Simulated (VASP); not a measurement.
Mg2S3:

```
Mg S
1.0
     4.17720    0.00000    0.00000
    -2.08860    3.61756    0.00000
     0.00000    0.00000    6.49904
Mg S
2 3
Cartesian
  0.0000 2.4117 1.5923
  2.0886 1.2059 4.9068
  0.0000 0.0000 0.0000
  0.0000 2.4117 4.1919
  2.0886 1.2059 2.3072
```

```yaml
Program: VASP 6.6.1
Task: relaxation of cell and atoms
Functional: PBE
Potentials_or_basis: VASP PAW PBE potentials, release 64 (Mg_sv, S)
Cutoff: 600 eV
k_mesh: 6 × 6 × 4
Occupations: gaussian, width 0.1 eV
Spin: no spin polarisation
```

At the start: pressure 0.9 GPa; volume 19.64 Å³/atom.

Question: Where does the relaxation end?

Answer: Over 16 steps the energy falls by 63.4 meV/atom and the volume is 19.44 Å³/atom (-1.0 %); space group P-3m1 (No. 164, to 0.1 Å) before and after.

Step by step:
| step | energy change (eV) | largest force (eV/Å) | pressure (GPa) | volume (Å³) |
| --- | --- | --- | --- | --- |
| 1 | 0.0000 | 0.6614 | 0.93 | 98.21 |
| 2 | -0.0777 | 0.4135 | -0.30 | 99.84 |
| 3 | -0.1276 | 0.1864 | -1.53 | 102.00 |
| 4 | -0.1157 | 0.1574 | -3.11 | 106.33 |
| 5 | -0.1366 | 0.1055 | -2.32 | 103.92 |
| 6 | -0.1870 | 0.2776 | -0.15 | 100.59 |
| 7 | -0.1892 | 0.3497 | 0.41 | 99.82 |
| 8 | -0.2154 | 0.3450 | 0.45 | 99.62 |
| 9 | -0.2817 | 0.3177 | 0.42 | 98.87 |
| 10 | -0.2314 | 0.3471 | -0.22 | 96.80 |
| 11 | -0.2975 | 0.2815 | 0.24 | 98.26 |
| 12 | -0.3088 | 0.1058 | -0.97 | 99.06 |
| 13 | -0.3094 | 0.0819 | -0.76 | 98.92 |
| 14 | -0.3133 | 0.0854 | 0.56 | 96.42 |
| 15 | -0.3150 | 0.0820 | 0.09 | 97.28 |
| 16 | -0.3171 | 0.0384 | 0.06 | 97.18 |

Final structure:
```xyz
5
Lattice="3.8988 0.0000 0.0000 -1.9494 3.3764 0.0000 0.0000 0.0000 7.3824" Properties=species:S:1:pos:R:3 pbc="T T T"
Mg    0.0000    2.2510    1.5237
Mg    1.9494    1.1255    5.8586
S     0.0000    0.0000    7.3824
S     0.0000    2.2510    4.8037
S     1.9494    1.1255    2.5787
```

Caveat: the cutoff is under 1.25 times the usual one of these potentials, so pressure, stress and relaxed cells hold a basis-set (Pulay) error.

A closer look at the VASP input:

There is a fault in the input of the VASP run above. ENCUT = 600 eV leaves little margin over the default cutoff (ENMAX) of the Mg_sv potential. An incomplete basis shows most in the stress, where it acts as a false pressure (Pulay stress), and so also in a relaxed cell. The usual choice for stresses is about 1.3 times the largest ENMAX.

The run was repeated with this line in the INCAR, and nothing else changed:

```
ENCUT = 650
```

|  | first run | second run |
| --- | --- | --- |
| relaxed volume per atom (Å³) | 19.44 | 19.44 |
| relaxed length of the first cell vector (Å) | 3.899 | 3.871 |
| relaxed length of the third cell vector (Å) | 7.382 | 7.493 |

With the change the third cell vector grows by 0.111 Å (1.5 %) and the first cell vector shrinks by 0.028 Å (0.7 %). As far as this setting goes, the second run's values are the better ones. But the second run ends far from its input cell, whose plane waves it kept, so it should be relaxed again from there. The other settings and the input cell are as before, and weren't tested.

Both runs used VASP 6.6.1, the later one in a build with local bug fixes that don't change this comparison. The second took 9.7 min on one core of an Intel Xeon 6975P-C, on a shared host.

The run was launched with:

```sh
cat potpaw_PBE.64/Mg_sv/POTCAR potpaw_PBE.64/S/POTCAR > POTCAR
mpirun -np 1 vasp_std > vasp.out
```
